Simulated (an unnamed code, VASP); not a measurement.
# C: VASP beside the unnamed code

One calculation is typed for both programs; each brings its own data sets. How far apart do they land? The cell is taken from a series of VASP runs on this material, whose earlier steps may have relaxed, scaled or displaced it; both programs get it as it stands. Valence electrons are named where the data sets of a main pair hold unlike numbers.

Method: plane waves, with VASP 6.6.1 beside it; HSE06, in the unnamed code.

## 1. The structure

Symmetry: R-3m, No. 166, trigonal system. The conventional cell has a = 2.456 Å, b = 2.456 Å, c = 10.041 Å, α = 90.00°, β = 90.00°, γ = 120.00°. Nearest to C lie 3 C at 1.42 Å.

Coordinates:

```
C
1.0
     1.22803    0.70900    3.34701
    -1.22803    0.70900    3.34701
     0.00000   -1.41801    3.34701
C
2
Direct
  0.83338 0.83338 0.83338
  0.16662 0.16662 0.16662
```

## 2. VASP: band structure, HSE06

Levels along a path test the potential and the projectors away from the mesh points.

Lines of VASP's logs that name or quote its potential files are left out.

The run reads the wave functions of an earlier VASP run, which isn't shown here.

Contents of INCAR:

```
SYSTEM = C
PREC = Accurate
ENCUT = 520
EDIFF = 1E-06
NELM = 100
ISMEAR = 0
SIGMA = 0.02
LREAL = .FALSE.
ALGO = Normal
LHFCALC = .TRUE.
AEXX = 0.25
GGA = PE
HFSCREEN = 0.2
LASPH = .TRUE.
NBANDS = 10
PRECFOCK = Fast
LORBIT = 11
LWAVE = .FALSE.
LCHARG = .FALSE.
KPAR = 4
ISIF = 2
```

Contents of POSCAR:

```
C
1.0
    1.2280288660      0.7090027960      3.3470110000
   -1.2280288660      0.7090027960      3.3470110000
    0.0000000000     -1.4180055920      3.3470110000
C
2
Direct
    0.8333786710      0.8333786710      0.8333786710
    0.1666213290      0.1666213290      0.1666213290
```

Contents of KPOINTS:

```
Automatic mesh
0
Gamma
8 8 8
0 0 0
```

Contents of KPOINTS_OPT:

```
Line mode
8
Line-mode
Reciprocal
  0.00000000   0.00000000   0.00000000 GAMMA
  0.50000000   0.00000000   0.00000000 L

  0.50000000   0.00000000   0.00000000 L
  0.50000000   0.19658176  -0.19658176 B1

  0.80341824   0.50000000   0.19658176 B
  0.50000000   0.50000000   0.50000000 Z

  0.50000000   0.50000000   0.50000000 Z
  0.00000000   0.00000000   0.00000000 GAMMA

  0.00000000   0.00000000   0.00000000 GAMMA
  0.34829088   0.00000000  -0.34829088 X

  0.65170912   0.34829088   0.00000000 Q
  0.50000000   0.50000000   0.00000000 F

  0.50000000   0.50000000   0.00000000 F
  0.65170912   0.65170912   0.19658176 P1

  0.65170912   0.65170912   0.19658176 P1
  0.50000000   0.50000000   0.50000000 Z

  0.50000000   0.00000000   0.00000000 L
  0.80341824   0.34829088   0.34829088 P
```

Potentials, in the order of the species: C (PBE family, release 64).

Run with:

```bash
> mpirun -np 4 vasp_std
```

Numbers of over 12 decimals in the logs are rounded to 6 here.

Log:

```text
[banner, memory and clock lines left out]
running    4 mpi-ranks, on    1 nodes
 distrk:  each k-point on    1 cores,    4 groups
 distr:  one band on    1 cores,    1 groups

 POSCAR found type information on POSCAR C
 POSCAR found :  1 types and       2 ions
 LDA part: xc-table for (Slater+PW92), standard interpolation
 found WAVECAR, reading the header
 POSCAR, INCAR and KPOINTS ok, starting setup
 FFT: planning ... GRIDC
 FFT: planning ... GRID_SOFT
 FFT: planning ... GRID
 reading WAVECAR
 the WAVECAR file was read successfully
 initial charge from wavefunction
 entering main loop
       N       E                     dE             d eps       ncg     rms          rms(c)
DAV:   1    -0.211893848852E+02   -0.21189E+02   -0.24680E-01  1438   0.391E+00    0.717E-01
DAV:   2    -0.211890580608E+02    0.32682E-03   -0.17033E-03  1460   0.339E-01    0.447E-01
DAV:   3    -0.211883057091E+02    0.75235E-03   -0.74748E-04  1458   0.190E-01    0.238E-01
DAV:   4    -0.211881303845E+02    0.17532E-03   -0.23235E-04  1420   0.108E-01    0.125E-01
DAV:   5    -0.211880890499E+02    0.41335E-04   -0.49518E-05  1450   0.506E-02    0.666E-02
DAV:   6    -0.211880783145E+02    0.10735E-04   -0.10212E-05  1456   0.239E-02    0.357E-02
DAV:   7    -0.211880754321E+02    0.28824E-05   -0.20630E-06  1394   0.112E-02    0.196E-02
DAV:   8    -0.211880746280E+02    0.80417E-06   -0.44503E-07   696   0.565E-03
   1 F= -.21188075E+02 E0= -.21188075E+02  d E =-.695487E-13
 Start KPOINTS_OPT (optional k-point list driver)
k-point batch [1-65\72]
       N       E                     dE             ncg
DAV:   1    -0.986156465752E+03   -0.20951E+05     1308
DAV:   2    -0.287709596022E+04   -0.18909E+04     1614
DAV:   3    -0.295380425998E+04   -0.76708E+02     1566
DAV:   4    -0.295440077925E+04   -0.59652E+00     1656
DAV:   5    -0.295440306197E+04   -0.22827E-02     1638
DAV:   6    -0.295440306914E+04   -0.71740E-05     1708
DAV:   7    -0.295440306917E+04   -0.26728E-07     1578
k-point batch [66-72\72]
       N       E                     dE             ncg
DAV:   1     0.182288122584E+05   -0.31183E+04      140
DAV:   2     0.180146687291E+05   -0.21414E+03      160
DAV:   3     0.180072589801E+05   -0.74097E+01      164
DAV:   4     0.180071972664E+05   -0.61714E-01      204
DAV:   5     0.180071970228E+05   -0.24356E-03      208
DAV:   6     0.180071970223E+05   -0.53965E-06      206
```

Hardware: 4 MPI ranks of AMD EPYC 7R43 (Zen 3), shared host.

Parts of OUTCAR (step 2):

```text
ion  position               nearest neighbor table
   1  0.833  0.833  0.833-   2 1.42   2 1.42   2 1.42
   2  0.167  0.167  0.167-   1 1.42   1 1.42   1 1.42

  LATTYP: Found a trigonal (rhomboedric) cell.
 ALAT       =     3.6349996554
 COS(alpha) =     0.7717354876

 Subroutine GETGRP returns: Found 12 space group operations
 (whereof 12 operations were pure point group operations)

The static configuration has the point symmetry D_3d.

 Found     65 irreducible k-points:

   k-points           NKPTS =     65   k-points in BZ     NKDIM =    512   number of bands    NBANDS=     10

   dimension x,y,z NGX =    28 NGY =   28 NGZ =   28
   dimension x,y,z NGXF=    56 NGYF=   56 NGZF=   56

   ENCUT  =  520.0 eV  38.22 Ry    6.18 a.u.   6.76  6.76  6.76*2*pi/ulx,y,z

   NELECT =       8.0000    total number of electrons

 k-points in reciprocal lattice and weights: Automatic mesh
   0.00000000  0.00000000  0.00000000       0.002
   0.12500000  0.00000000  0.00000000       0.012
   0.25000000  0.00000000  0.00000000       0.012
   0.37500000  0.00000000  0.00000000       0.012
   0.50000000  0.00000000  0.00000000       0.006
   0.12500000  0.12500000  0.00000000       0.012
   0.25000000  0.12500000  0.00000000       0.023
   0.37500000  0.12500000  0.00000000       0.023
   0.50000000  0.12500000  0.00000000       0.023
[...]
-0.37500000  0.50000000  0.37500000       0.012
   0.50000000  0.50000000  0.50000000       0.002

  exchange ACFDT corr.  =         0.00000000  see jH, gK, PRB 81, 115126

 average (electrostatic) potential at core
       1 -46.9115       2 -46.9115

 E-fermi :   3.9735

 k-point     1 :       0.0000    0.0000    0.0000
  band No.  band energies     occupation
      1     -17.5853      2.00000
      2      -3.0522      2.00000
      3       0.7482      2.00000
      4       0.7482      2.00000
      5       9.3466      0.00000
      6      14.1118      0.00000
      7      14.1118      0.00000
      8      17.8615      0.00000
      9      18.9273      0.00000
    ...

 k-point     2 :       0.1250    0.0000    0.0000
  band No.  band energies     occupation
      1     -17.1714      2.00000
      2      -2.6159      2.00000
      3      -0.7570      2.00000
      4      -0.0088      2.00000
      5       9.9057      0.00000
      6      14.1917      0.00000
      7      15.7291      0.00000
      8      16.4334      0.00000
      9      19.6583      0.00000
    ...

 k-point     3 :       0.2500    0.0000    0.0000
  band No.  band energies     occupation
      1     -15.9416      2.00000
      2      -4.0723      2.00000
      3      -1.4334      2.00000
      4      -1.3224      2.00000
      5      11.5410      0.00000
      6      13.1151      0.00000
      7      13.9256      0.00000
      8      19.6087      0.00000
      9      21.4762      0.00000
    ...

  Total       -0.3036780     -0.3036780      0.3304639      0.0000000      0.0000000     -0.0000000
  in kB      -27.8265262    -27.8265262     30.2809633      0.0000000      0.0000000     -0.0000000
  external PRESSURE =      -8.4573630 kB  Pullay stress =       0.0000000 kB

  energy-cutoff  :      520.00
  volume of cell :       17.48
      direct lattice vectors                 reciprocal lattice vectors
     1.228028866  0.709002796  3.347011000     0.407156553  0.235071946  0.099591347
    -1.228028866  0.709002796  3.347011000    -0.407156553  0.235071946  0.099591347
     0.000000000 -1.418005592  3.347011000     0.000000000 -0.470143891  0.099591347

 POSITION                                       TOTAL-FORCE (eV/Angst)
 -----------------------------------------------------------------------------------
      0.00000      0.00000      8.36798         0.000000      0.000000     -0.006182
      0.00000      0.00000      1.67305         0.000000     -0.000000      0.006182
 -----------------------------------------------------------------------------------
    total drift:                                0.000000     -0.000000     -0.000000

  FREE ENERGIE OF THE ION-ELECTRON SYSTEM (eV)
  ---------------------------------------------------
  free  energy   TOTEN  =       -21.1880746280 eV

  energy  without entropy=      -21.1880746280  energy(sigma->0) =      -21.18807463

 total charge
# of ion       s       p       d       tot
------------------------------------------
    1        0.871   1.791   0.000   2.663
    2        0.871   1.791   0.000   2.663
--------------------------------------------------
tot          1.743   3.582   0.000   5.325

[... 3 further parts left out ...]
```

The PAW data sets were made with PBE, which is usual practice but a small mismatch for other functionals.

## Correction: a gap that belongs to the k points

The gap of VASP's band run in step 2 is read on an 8×8×8 mesh and some extra points. That only samples the bands. Where the band edges lie between the points the gap comes out too wide, and bands that touch or cross can seem to have a gap. VASP doesn't warn of that.

Below, "first run" is VASP's band run in step 2. The reruns are single points on the cell at which that run ended, with a narrow smearing. KPOINTS_OPT then adds 5×5×5 grids round the band edges found so far. The grids follow the edges, and get three times finer whenever they enclose them. Each hybrid run starts from fresh semilocal orbitals, whose time isn't counted. Changes from the first run's INCAR to the rerun's:

```diff
-SIGMA = 0.02
+SIGMA = 0.01
-KPAR = 4
+KPAR = 8
```

KPAR sets how the ranks divide the work, and VASP may round the number of bands up to suit it. The runs side by side ("none" means an overlap, or a gap under 0.02 eV):

| run | k mesh | extra k points | gap (eV) |
| --- | --- | --- | --- |
| first run | 8×8×8 | 72 | 0.894 |
| the same again | 8×8×8 | 72 | 0.894 |
| test | 8×8×8 | 0 | 1.925 |
| test | 8×8×8 | 250 | 0.856 |
| test | 8×8×8 | 250 | 0.787 |
| test | 8×8×8 | 125 | 0.723 |
| test | 8×8×8 | 125 | 0.661 |
| test | 8×8×8 | 125 | 0.661 |
| test | 8×8×8 | 125 | 0.294 |
| test | 8×8×8 | 125 | 0.138 |
| test | 8×8×8 | 125 | 0.138 |
| test | 8×8×8 | 125 | 0.123 |
| test | 8×8×8 | 250 | 0.040 |
| rerun | 8×8×8 | 125 | none |

The first run was on 4 MPI ranks of AMD EPYC 7R43 (Zen 3), shared host. The later ones used another build of VASP 6.6.1, on AMD EPYC (Zen 3, Zen 4 and Zen 5) in virtual machines on shared hosts, so their times compare only roughly.

The gap of 0.894 eV came from the sampling. With HSE06, this cell of C has none above 0.02 eV: its bands overlap, touch or nearly touch, so at this level it is a metal or semimetal for practical purposes. Where the text above gives it a gap or calls it not metallic, that holds for the sampled points alone. Effective masses, band edges and slopes of the gap taken at those points don't describe real band edges. Any other gap in this study is an upper bound in the same way, and wasn't redone in this section.

(Continued in part 2 of 2.)

[Lines on the potential files, build, host, timing and source positions are cut from VASP's logs without a mark.]

[Logs are printed without paths, hosts, clocks, repeated set-up lines and the standing remarks that a program may print on its own settings, such as how far it seeks lower states.]

[Hosts, paths, dates, database ids (printed as entryN), source tags and the programs' standing remarks are cut or masked in the printed files.]

[VASP runs that did not converge can be left out without a line of their own.]
